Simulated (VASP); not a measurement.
Crystal: Sc.

```
Sc
1.0
     3.32807    0.00000    0.00000
    -1.66404    2.88219    0.00000
     0.00000    0.00000    5.21215
Sc
2
Direct
  0.33333 0.66667 0.25000
  0.66667 0.33333 0.75000
```

Base run:

- Program: VASP 6.6.1
- Functional: r2SCAN
- Potentials or basis: VASP PAW PBE potentials, release 64 (Sc_sv)
- Cutoff: 520 eV
- k mesh: 11 × 11 × 6
- Occupations: gaussian, width 0.1 eV
- Spin: no spin polarisation

Its results: band gap on the k mesh zero (bands 11 and 12 overlap by 1.52 eV); pressure 0.0 GPa.

Task: The run is repeated on the same cell with these changes: occupations from gaussian, width 0.1 eV to fermi-dirac, width 1 eV. What comes out?

Result: Band gap on the k mesh zero (bands 11 and 12 overlap by 1.61 eV); pressure 7.2 GPa.

Caveats: the PAW data sets were made with another functional, which shifts forces and pressure a little; the highest band isn't always empty, so the run may have too few bands (at least some runs); the cell stands under pressure (at least some runs); so wide a smearing shifts energies and pressures (at least some runs).

Run times: of two timed runs behind this (r2SCAN single point; inputs of 2 atoms), the shorter needed 93 s of wall time and the longer 2.5 min, on one MPI rank of Intel Xeon 6975P-C (Granite Rapids). Launch command: `mpirun -np 1 vasp_std > vasp.out`. The hosts were shared with other jobs, which can slow a run.

A second look at the settings:

There is a warning in the output of one of the VASP runs behind these results (Sc, r2SCAN, 11×11×6 mesh):

```
Your highest band is occupied at some k-points! Unless you are
performing a calculation for an insulator or semiconductor, without
unoccupied bands, you have included TOO FEW BANDS!! Please increase
the parameter NBANDS in file INCAR to ensure that the highest band
is unoccupied at all k-points. It is always recommended to include
a few unoccupied bands to accelerate the convergence of
molecular-dynamics runs (even for insulators or semiconductors),
since the presence of unoccupied bands improves wavefunction
prediction and helps to suppress 'band-crossings'.
```

With 18 bands the highest one wasn't always empty. A run without an empty band can't tell whether further states should be occupied, and if they should, its results are off.

The run was repeated with this line in the INCAR, and nothing else changed:

```
NBANDS = 26
```

The warning no longer appears.

|  | first run | second run |
| --- | --- | --- |
| energy per atom, σ → 0 (eV) | -11.6263 | -11.6039 |
| pressure (GPa) | 7.20 | 7.60 |

With the change the energy per atom rises by 0.0224 eV and the pressure rises by 0.40 GPa. As far as this setting goes, the second run's values are the better ones. The other settings and the input cell are as before, and weren't tested.

Both runs used VASP 6.6.1, the later one in a build with local bug fixes that don't change this comparison. The second took 166 s on one core of an Intel Xeon 6975P-C, on a shared host.
